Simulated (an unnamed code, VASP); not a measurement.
# PtS2 in two plane-wave programs, part 2 of 2

Aim: how closely do two programs agree when they are given the same cell, functional and k mesh? The cell is taken from a series of runs on this material, whose earlier steps may have relaxed, scaled, displaced or heated it; both programs get it as it stands.

VASP 6.6.1 and the unnamed code.

So far: Set-up; VASP: zone-centre phonons, PBE, pair 1.

## Step 3: unnamed code: zone-centre phonons, PBE, pair 1

Level of this step: the unnamed code beside VASP: Kohn-Sham DFT, plane waves, PBE (unnamed code).

The unnamed code runs on its PAW soft_1 files.

The same cell, functional, mesh and smearing now go to the unnamed code, which takes its cutoff from its data sets.

Input file input.yaml:

```yaml
crystal:
  lattice:
    - [3.485238871, 0.0, 0.0]
    - [-1.7426194355, 3.1692206705, 0.0]
    - [0.0, 0.0, 30.0]
  atoms:
    - { symbol: Pt, position: [0.3502158635, 0.700431727, 0.3333333333] }
    - { symbol: S, position: [0.6582254016, 0.3164508032, 0.3776878767] }
    - { symbol: S, position: [0.6582254016, 0.3164508032, 0.2889787899] }
  periodic: [true, true, false]
kpoints:
  mp_grid: { grid: [15, 15, 1] }
hamiltonian:
  xc: pbe
  pseudopotentials: { kind: paw, paw: { folder: soft_1 } }
scf:
  occupations: { method: methfessel_paxton, width: 0.2 }
output:
  eigenvalues: true
phonons:
  method: dfpt
```

Run with:

```
dft run input.yaml --threads 4 --pin off --max-ram 16384MiB --backend cpu --events-out ev --progress --plain --runs-dir out
```

Numbers of over 12 decimals in the logs are rounded to 6 here.

Output:

```text
zone centre: on kpoints.mp_grid the ground state, and the responses unless they are solved on pairs of k-points, stand on 64 of the mesh's 225 k-points, reduced under 2 symmetry operations, with k and −k counted as one. Each operation leaves every solved displacement unchanged or reverses it
Engine: dft, aarch64-unknown-linux-gnu
Pseudopotentials: kind: paw
Pseudopotential: Pt, paw, valence charge 18, recommended cutoff 420 eV (normal), soft_1/Pt.paw
Pseudopotential: S, paw, valence charge 6, recommended cutoff 420 eV (normal), soft_1/S.paw
Functional definition: PBE
  parameter kappa = 0.804
  parameter beta = 0.066725
  exchange = pbe_x(kappa = kappa, mu = beta*pi^2/3)
  correlation = pbe_c(beta = beta)
Crystal: 3 atoms, lattice volume = 331.365 Å³
Basis set: ecut = 420 eV, 6423 PW (Γ), exchange–correlation on 60×60×432 points (8 copies of the dense FFT grid, shifted against one another)
Bands: 19, of which v1, the nominal top of the filled ones, is band 15 counted from 1 (14 counted from 0)
Symmetry: 4 space group operations
k-points: 64 of 225 (irreducible under 2 space group operations, time reversal used)
Non-local potential: Pt, projectors of the file, l = 0: 3, l = 1: 2, l = 2: 2, l = 3: 1
Non-local potential: S, projectors of the file, l = 0: 2, l = 1: 2, l = 2: 1
PAW form: soft (Blöchl's): semilocal exchange-correlation on the pseudo side does not see the compensation charge
PAW one-centre angular grid: Pt, 590 points (default); XC on 64 Gauss nodes
PAW one-centre angular grid: S, 110 points (default); XC on 64 Gauss nodes
Initial density: superposition of atomic densities (neutral atoms: chi_scale 0, normalization atom)
Initial wavefunctions: pseudopotential atomic-orbital guess
Functional: x = pbe(κ = 0.804, μ = 0.219515), c = pbe(β = 0.066725)
SCF iter   1: F=—  HF=-14329.144416 eV  |F-HF|=—  |Δ(HF+E_count)|=         —  Δρ=3.71e-2  dr2=6.24e0  ethr=3.10e-3  ⟨swp⟩=15.7  Hψ=11786  notcnv=0
preconditioner: auto → LDOS  [metal: Δε(μ)=0.025 eV  Ē_g=8.495 eV  σ=0.200 eV  W_gap=0.11  n_scr=16 (ndim 8)  ℏωp=9.6 eV  f_vac=0.782  D(μ)=2.30/eV (n_scr^D=10)  β→1.0]
SCF iter   2: F=—  HF=-14328.330374 eV  |F-HF|=—  |Δ(HF+E_count)|=   8.14e-1  S|Δr|=    0.00e0  Δρ=1.53e-2  dr2=4.78e-1  ethr=3.10e-3  ⟨swp⟩=3.9  Hψ=3616  notcnv=0
SCF iter   3: F=—  HF=-14328.177915 eV  |F-HF|=—  |Δ(HF+E_count)|=   1.52e-1  S|Δr|=    0.00e0  Δρ=5.63e-3  dr2=1.60e-1  ethr=1.59e-3  ⟨swp⟩=2.9  Hψ=3363  notcnv=0
SCF iter   4: F=—  HF=-14328.151404 eV  |F-HF|=—  |Δ(HF+E_count)|=   2.65e-2  S|Δr|=    0.00e0  Δρ=2.09e-3  dr2=2.51e-2  ethr=5.32e-4  ⟨swp⟩=3.2  Hψ=2511  notcnv=0
SCF iter   5: F=—  HF=-14328.146899 eV  |F-HF|=—  |Δ(HF+E_count)|=   4.50e-3  S|Δr|=    0.00e0  Δρ=3.65e-4  dr2=7.59e-4  ethr=8.36e-5  ⟨swp⟩=2.7  Hψ=2231  notcnv=0
SCF iter   6: F=—  HF=-14328.146935 eV  |F-HF|=—  |Δ(HF+E_count)|=   3.55e-5  S|Δr|=    0.00e0  Δρ=4.76e-5  dr2=6.42e-6  ethr=2.53e-6  ⟨swp⟩=3.3  Hψ=2913  notcnv=0
SCF iter   7: F=—  HF=-14328.146948 eV  |F-HF|=—  |Δ(HF+E_count)|=   1.32e-5  S|Δr|=    0.00e0  Δρ=1.22e-5  dr2=4.80e-7  ethr=2.14e-8  ⟨swp⟩=4.3  Hψ=3274  notcnv=0
SCF iter   8: F=—  HF=-14328.146935 eV  |F-HF|=—  |Δ(HF+E_count)|=   1.28e-5  S|Δr|=    0.00e0  Δρ=3.58e-6  dr2=4.52e-8  ethr=1.60e-9  ⟨swp⟩=3.3  Hψ=2680  notcnv=0
SCF iter   9: F=—  HF=-14328.146935 eV  |F-HF|=—  |Δ(HF+E_count)|=   1.42e-7  S|Δr|=    0.00e0  Δρ=7.61e-7  dr2=2.30e-9  ethr=1.51e-10  ⟨swp⟩=3.4  Hψ=2764  notcnv=0
SCF iter  10: F=—  HF=-14328.146935 eV  |F-HF|=—  |Δ(HF+E_count)|=   9.10e-9  S|Δr|=    0.00e0  Δρ=2.28e-7  dr2=1.98e-10  ethr=7.67e-12  ⟨swp⟩=3.6  Hψ=2966  notcnv=0
SCF iter  11: F=—  HF=-14328.146935 eV  |F-HF|=—  |Δ(HF+E_count)|=   2.12e-9  S|Δr|=    0.00e0  Δρ=7.04e-8  dr2=3.05e-11  ethr=1.00e-12  ⟨swp⟩=3.1  Hψ=2611  notcnv=0
SCF iter  12: F=-14328.146935 eV  HF=-14328.146935 eV  |F-HF|=1.02e-10  |Δ(HF+E_count)|=  8.00e-10  S|Δr|=    0.00e0  Δρ=1.94e-8  dr2=2.30e-12  ethr=1.00e-12  ⟨swp⟩=16.8  Hψ=10874  notcnv=0
SCF 1 converged in 12 iterations: F = -14328.146935 eV  dr2 = 2.30e-12
  greatest PAW one-centre occupation: 1.000 electrons in one spin orbital (limit 2), on the Pt atom at site 0 (counted from 0), in its partial waves of l = 0
DFPT response loops at Γ: preconditioner auto → none (partly filled bands, converged f_vac=0.785); β = 0.50; Broyden in place of MSR1
SCF converged after 12 iterations
Stability not checked: this state was not tested for a lower state beside it, because cold or Methfessel-Paxton smearing, or corrected tetrahedra, fill the levels in a way that the test cannot read (fill_not_monotonic; see scf.lower_state_search)
Free energy (F): -14328.146935 eV
Harris-Foulkes:  -14328.146935 eV  (|F-HF|=1.02e-10)
Internal energy: -14328.145855 eV  (E = F + TS)
E sigma→0 (E₀):  -14328.146665 eV
Entropy (-TS):   -0.001080 eV (-0.360 meV/atom)
Fermi energy:    -5.164119 eV
--- Per-component energies (eV) ---
  E_band       = -793.439729
  E_kinetic    = 802.934255
  E_local      = -49477.337841  (includes V_loc(G=0)·N_el)
  E_nonlocal   = 272.862635
  E_hartree    = 24188.667431
  E_xc         = -407.058735
  E_vxc        = -432.702826  (∫ρ·V_xc dr)
  E_paw        = -10700.601594  (= ΣΔE_a)
  E_vpaw       = -336.532138  (= ΣTr[D̂ρ^β])
  E_aug_tail   = 0.001117  (compensation charges beyond the density's cutoff)
  E_ewald      = 20992.386878
  E_smearing   = -0.001080  (= −TS)
  E_closure    = 0.000000  (closes the sum)
  Σ components = -14328.146935   (vs F -14328.146935, Δ=0.00e0)
--- Band table (eV; the first three rows and the last of 64) ---
  k-point 0: bands = [... 11 lower, -7.2840, -6.2633, -5.2808, -5.0286, -4.3176, -4.0995, -2.3399, -0.4653]
  k-point 1: bands = [... 11 lower, -7.3800, -6.2350, -5.2075, -5.1394, -4.4526, -4.2129, -2.1283, -0.4087]
  k-point 2: bands = [... 11 lower, -7.6515, -6.2118, -5.3951, -5.0104, -4.7165, -4.5243, -1.6046, -0.2525]
  k-point 63: bands = [... 11 lower, -8.5237, -7.6198, -6.9473, -5.9782, -4.5145, -3.8050, -0.4594, 1.2215]
--- Phonons (Γ-DFPT): 6 representative perturbations + reference, on 64 of 225 k-points (Σ response iterations 35) ---
  k mesh reduced under 2 symmetry operations, with k and −k counted as one. Each operation leaves every solved displacement unchanged or reverses it
  ASR residual: 5.592e-5 → 0.000e0 eV/Å²; symmetrization residual: 6.238e-6 eV/Å²
  ASR residual per site (eV/Å²): 5.59e-5 1.01e-5 1.01e-5
  Γ frequencies (cm⁻¹): -116.70 -40.68 0.00 0.00 0.00 125.76 208.82 213.21 295.72
  non-analytic LO–TO correction: not included (Born effective charges unavailable; polar crystals: no LO–TO splitting at Γ)
```

Elapsed: 1.9 min, on 4 threads of Arm Neoverse V1, shared host; peak memory 1.7 GiB.

## Step 4: Side by side

Known differences besides the potentials themselves: the unnamed code cuts the interaction across the vacuum, VASP repeats the sheet with a dipole correction (LDIPOL); the data sets hold 30 valence electrons in the unnamed code (on its PAW soft_1 files) and 22 in VASP; the cutoff is 420 eV in the unnamed code and 500 eV in VASP. Total energies have different zeros and are not compared.

Compared:

| quantity | unnamed code | VASP | difference |
| --- | --- | --- | --- |
| frequency 5 of the sorted lists (cm⁻¹) | 0.0 | 53.0 | -53.0 |

That frequency is where the two lists differ most. Here are all the zone-centre modes by rising frequency (cm⁻¹; imaginary ones negative). Three are rigid translations and should lie at zero:

| program | modes |
| --- | --- |
| unnamed code | -116.7, -40.7, 0.0, 0.0, 0.0, 125.8, 208.8, 213.2, 295.7 |
| VASP | -81.1, -49.1, -0.1, 0.3, 53.0, 127.7, 208.3, 220.9, 294.2 |

Not compared: the zone-centre modes one by one (VASP has an acoustic mode far from zero). Where the cell holds vacuum, a pressure given here is an average over it and none of the material.

## Step 5: VASP: zone-centre phonons, PBE, pair 2

Second derivatives magnify differences that forces hide, and they need a tight electronic threshold.

Input file INCAR:

```
SYSTEM = PtS2
PREC = Accurate
ENCUT = 500
EDIFF = 1E-08
NELM = 120
ISMEAR = 1
SIGMA = 0.2
LREAL = .FALSE.
ALGO = Normal
GGA = PE
NBANDS = 17
LASPH = .TRUE.
LORBIT = 11
LWAVE = .FALSE.
LCHARG = .FALSE.
ISIF = 2
LDIPOL = .TRUE.
IDIPOL = 3
DIPOL = 0.5 0.5 0.333
LVHAR = .TRUE.
IBRION = 8
GGA_COMPAT = .FALSE.
NELMDL = -8
KPAR = 2
```

Input file POSCAR:

```
PtS2
1.0
    3.5897960371      0.0000000000      0.0000000000
   -1.7948980185      3.1088545625      0.0000000000
    0.0000000000      0.0000000000     30.0000000000
Pt S
1 2
Direct
    0.3333333333      0.6666666667      0.3333333333
    0.6666666667      0.3333333333      0.3773634707
    0.6666666667      0.3333333333      0.2893031960
```

Input file KPOINTS:

```
Automatic mesh
0
Gamma
15 15 1
0 0 0
```

Potentials, in the order of the species: Pt and S (PBE family, release 64).

Run with:

```
mpirun -np 2 vasp_std
```

Output:

```text
[... set-up lines as in an earlier step ...]
 entering main loop
       N       E                     dE             d eps       ncg     rms          rms(c)
DAV:   1     0.174085533147E+03    0.17409E+03   -0.67007E+03   918   0.878E+02
DAV:   2     0.661665353947E+01   -0.16747E+03   -0.15833E+03  1509   0.161E+02
DAV:   3    -0.141558550123E+02   -0.20773E+02   -0.20478E+02  1162   0.720E+01
DAV:   4    -0.145792601282E+02   -0.42341E+00   -0.42021E+00  1253   0.122E+01
[...]
DAV:  28    -0.136250125845E+02   -0.59555E-07   -0.22616E-10   953   0.866E-05    0.841E-05
DAV:  29    -0.136250126057E+02   -0.21166E-07    0.10451E-10   959   0.412E-05    0.499E-05
DAV:  30    -0.136250126133E+02   -0.76709E-08    0.21998E-10   945   0.282E-05
   1 F= -.13625013E+02 E0= -.13623882E+02  d E =-.339293E-02
 Linear response reoptimize wavefunctions to high precision
DAV:   1    -0.136250126181E+02   -0.47221E-08    0.23397E-10   799   0.153E-05
DAV:   2    -0.136250126181E+02   -0.20009E-10    0.25645E-10   967   0.428E-06
 Linear response DOF=           4
 Linear response progress:
[...]
RMM:   9    -0.976465247431E-01   -0.38389E-06   -0.12442E-07  7082   0.223E-04    0.122E-04
RMM:  10    -0.976464864351E-01    0.38308E-07    0.51869E-08  7032   0.110E-04    0.563E-05
RMM:  11    -0.976464784641E-01    0.79711E-08    0.23835E-08  6993   0.676E-05    0.143E-05
 first order change of Fermi-energy  -0.17174E-03
 force on displaced ion       2 direction 1 :   0.095  -0.007   0.004
 Linear response progress:
  Degree of freedom:   4/  4
       N       E                     dE             d eps       ncg     rms          rms(c)
RMM:   1    -0.141913945146E+00   -0.14191E+00    0.32852E-02  2409   0.202E+00
RMM:   2    -0.136003774416E+00    0.59102E-02   -0.51902E-03  1595   0.466E-01    0.407E-01
RMM:   3    -0.141832541332E+00   -0.58288E-02   -0.25365E-02  1747   0.558E-01    0.569E-01
RMM:   4    -0.131243131697E+00    0.10589E-01   -0.66659E-03  1655   0.334E-01    0.140E-01
[...]
RMM:  24    -0.131636731723E+00   -0.52833E-07    0.16835E-08  1646   0.240E-05    0.452E-07
RMM:  25    -0.131636747925E+00   -0.16202E-07    0.24402E-08  1530   0.236E-05    0.339E-07
RMM:  26    -0.131636757346E+00   -0.94210E-08    0.24618E-08  1611   0.236E-05    0.984E-08
 first order change of Fermi-energy  -0.13159E+01
 force on displaced ion       2 direction 3 :  -0.000  -0.000  -5.621
 Linear response finished
```

Parts of OUTCAR (step 5):

```text
  Total       -1.1947683     -1.1947683     -0.1497526     -0.0000000     -0.0000000      0.0000000
  in kB       -5.7174562     -5.7174562     -0.7166275     -0.0000000     -0.0000000      0.0000000
  external PRESSURE =      -4.0505133 kB  Pullay stress =       0.0000000 kB

 POSITION                                       TOTAL-FORCE (eV/Angst)
 -----------------------------------------------------------------------------------
     -0.00000      2.07257     10.00000        -0.000000     -0.000000      0.000000
      1.79490      1.03628     11.32090         0.000000      0.000000     -0.046195
      1.79490      1.03628      8.67910         0.000000      0.000000      0.046195
 -----------------------------------------------------------------------------------
    total drift:                               -0.000000      0.000000      0.000013

[... 2 further parts left out ...]
```

## Step 6: unnamed code: zone-centre phonons, PBE, pair 2

The same cell, functional, mesh and smearing now go to the unnamed code, which takes its cutoff from its data sets.

The cell is taken from a series of runs on this material, whose earlier steps may have relaxed, scaled, displaced or heated it; both programs get it as it stands.

input.yaml, the sections that differ from step 3:

```yaml
crystal:
  lattice:
    - [3.5897960371, 0.0, 0.0]
    - [-1.7948980185, 3.1088545625, 0.0]
    - [0.0, 0.0, 30.0]
  atoms:
    - { symbol: Pt, position: [0.3333333333, 0.6666666667, 0.3333333333] }
    - { symbol: S, position: [0.6666666667, 0.3333333333, 0.3773634707] }
    - { symbol: S, position: [0.6666666667, 0.3333333333, 0.289303196] }
  periodic: [true, true, false]
# kpoints, hamiltonian, scf, output, phonons: as in step 3
```

Run with:

```
dft run input.yaml --threads 4 --pin off --max-ram 16384MiB --backend cpu --events-out ev --progress --plain --runs-dir out
```

Output:

```text
[...]
Crystal: 3 atoms, lattice volume = 334.805 Å³
Basis set: ecut = 420 eV, 6443 PW (Γ), exchange–correlation on 48×48×432 points (8 copies of the dense FFT grid, shifted against one another)
Bands: 19, of which v1, the nominal top of the filled ones, is band 15 counted from 1 (14 counted from 0)
Symmetry: 12 space group operations
k-points: 64 of 225 (irreducible under 2 space group operations, time reversal used)
[...]
k-point 2: bands = [... 11 lower, -7.5159, -6.1815, -5.1887, -5.0246, -4.8418, -4.6836, -1.7461, -0.2606]
  k-point 63: bands = [... 11 lower, -8.6704, -7.4274, -7.4163, -5.9732, -4.6275, -3.7688, -0.3292, 1.3369]
[...]
ASR residual: 5.776e-5 → 0.000e0 eV/Å²; symmetrization residual: 1.905e-5 eV/Å²
  ASR residual per site (eV/Å²): 5.78e-5 3.00e-5 3.00e-5
  Γ frequencies (cm⁻¹): -146.39 -146.39 0.00 0.00 0.00 66.58 123.27 123.27 287.04
[...]
[key lines of the parts left out:]
SCF converged after 11 iterations
Free energy (F): -14328.114044 eV
Fermi energy:    -5.082482 eV
```

The job ended after 75 s (4 threads of Arm Neoverse V1, shared host; peak memory 1.6 GiB).

## Step 7: Side by side

What differs besides the data sets and the points named for the pairs above, as far as they apply: the data sets hold 30 valence electrons in the unnamed code (on its PAW soft_1 files) and 22 in VASP. Total energies have different zeros and are not compared.

Both answers:

| quantity | unnamed code | VASP | difference |
| --- | --- | --- | --- |
| frequency 6 of the sorted lists (cm⁻¹) | 66.6 | 120.8 | -54.2 |

That frequency is where the two lists differ most. Here are all the zone-centre modes by rising frequency (cm⁻¹; imaginary ones negative). Three are rigid translations and should lie at zero:

| program | modes |
| --- | --- |
| unnamed code | -146.4, -146.4, 0.0, 0.0, 0.0, 66.6, 123.3, 123.3, 287.0 |
| VASP | -150.7, -150.7, -43.6, 0.0, 0.0, 120.8, 124.5, 124.5, 285.0 |

Not compared: the zone-centre modes one by one (VASP has an acoustic mode far from zero). Where the cell holds vacuum, a pressure given here is an average over it and none of the material.

## Step 8: Results

* difference in frequency 5 of the sorted lists (zone-centre phonons, PBE, pair 1): -53 cm⁻¹
* difference in frequency 6 of the sorted lists (zone-centre phonons, PBE, pair 2): -54 cm⁻¹

**Reading.** The difference in frequency 5 of the sorted lists is -53 cm⁻¹ (zone-centre phonons, PBE, pair 1). The data sets hold unlike numbers of valence electrons (30 in the unnamed code and 22 in VASP), so part of the differences may come from the potentials. What causes the difference of the zone-centre phonons, PBE, pair 1 pair stays open here. What causes the difference of the zone-centre phonons, PBE, pair 2 pair stays open here. Such differences can come from data sets, numerical settings and the points named under the comparisons, not from the functional's error against experiment.

## A fault in the set-up: the dipole correction in a response run

The input of VASP's phonon run in step 5 combines linear response (IBRION = 8) with the dipole correction (LDIPOL). VASP doesn't warn of that, but in this version the combination can spoil the modes that move atoms along the normal. The modes show it: a free slab can be moved in any direction at no cost, so three of them must be zero, yet only two lie within 10 cm⁻¹ of zero.

The rerun leaves the dipole correction out. Changes to INCAR:

```diff
-LDIPOL = .TRUE.
-IDIPOL = 3
-DIPOL = 0.5 0.5 0.333
-LVHAR = .TRUE.
-KPAR = 2
+KPAR = 8
```

KPAR shares the k points among the ranks. The runs side by side:

| run | LDIPOL |
| --- | --- |
| first run | on |
| rerun | off |
| finite displacements | on |

The modes in cm⁻¹, with imaginary ones negative and each column sorted, so that a row need not be the same vibration throughout:

| no. | first run | rerun | finite displacements | unnamed code, unchanged |
| --- | --- | --- | --- | --- |
| 1 | -150.7 | -150.7 | -150.6 | -146.4 |
| 2 | -150.7 | -150.7 | -150.6 | -146.4 |
| 3 | -43.6 | -0.1 | -0.8 | 0.0 |
| 4 | 0.0 | 0.0 | 0.5 | 0.0 |
| 5 | 0.0 | 0.0 | 0.5 | 0.0 |
| 6 | 120.8 | 72.1 | 65.2 | 66.6 |
| 7 | 124.5 | 124.5 | 122.9 | 123.3 |
| 8 | 124.5 | 124.5 | 122.9 | 123.3 |
| 9 | 285.0 | 284.7 | 284.7 | 287.0 |

Finite displacements (IBRION = 6) are an independent check, and do work with the dipole correction. Row by row, the rerun and that check differ most at no. 6 (72.1 against 65.2 cm⁻¹). Where the two methods differ, the frequency stays in doubt. The first run was on 2 MPI ranks of AMD EPYC 7R43 (Zen 3), shared host. The new runs used another build of VASP 6.6.1, on 8 MPI ranks of AMD EPYC (Zen 3) in a virtual machine, shared host.

The same test was made on these other runs of the study (modes are numbered from the lowest):

| run | quantity | first | rerun |
| --- | --- | --- | --- |
| PBE phonon run, first cell vector 3.485 Å | mode 1 (cm⁻¹) | -81.1 | -92.2 |
|  | mode 5 (cm⁻¹) | 53.0 | 0.3 |

Row by row, the first run and the rerun differ most at no. 3 (-43.6 against -0.1 cm⁻¹) and no. 6 (120.8 against 72.1 cm⁻¹). Row by row, the rerun and the unnamed code differ most at no. 6 (72.1 against 66.6 cm⁻¹).

The new values don't simply replace the first ones:

- PBE phonon run, first cell vector 3.485 Å. Row by row, its rerun and a check by finite displacements differ most at no. 1 (-92.2 against -116.9 cm⁻¹). Those frequencies stay in doubt.

[Lines on the potential files, build, host, timing and source positions are cut from VASP's logs without a mark.]

[Logs are printed without paths, hosts, clocks, repeated set-up lines and the standing remarks that a program may print on its own settings, such as how far it seeks lower states.]

[Hosts, paths, dates, database ids (printed as entryN), source tags and the programs' standing remarks are cut or masked in the printed files.]

[VASP runs that did not converge can be left out without a line of their own.]
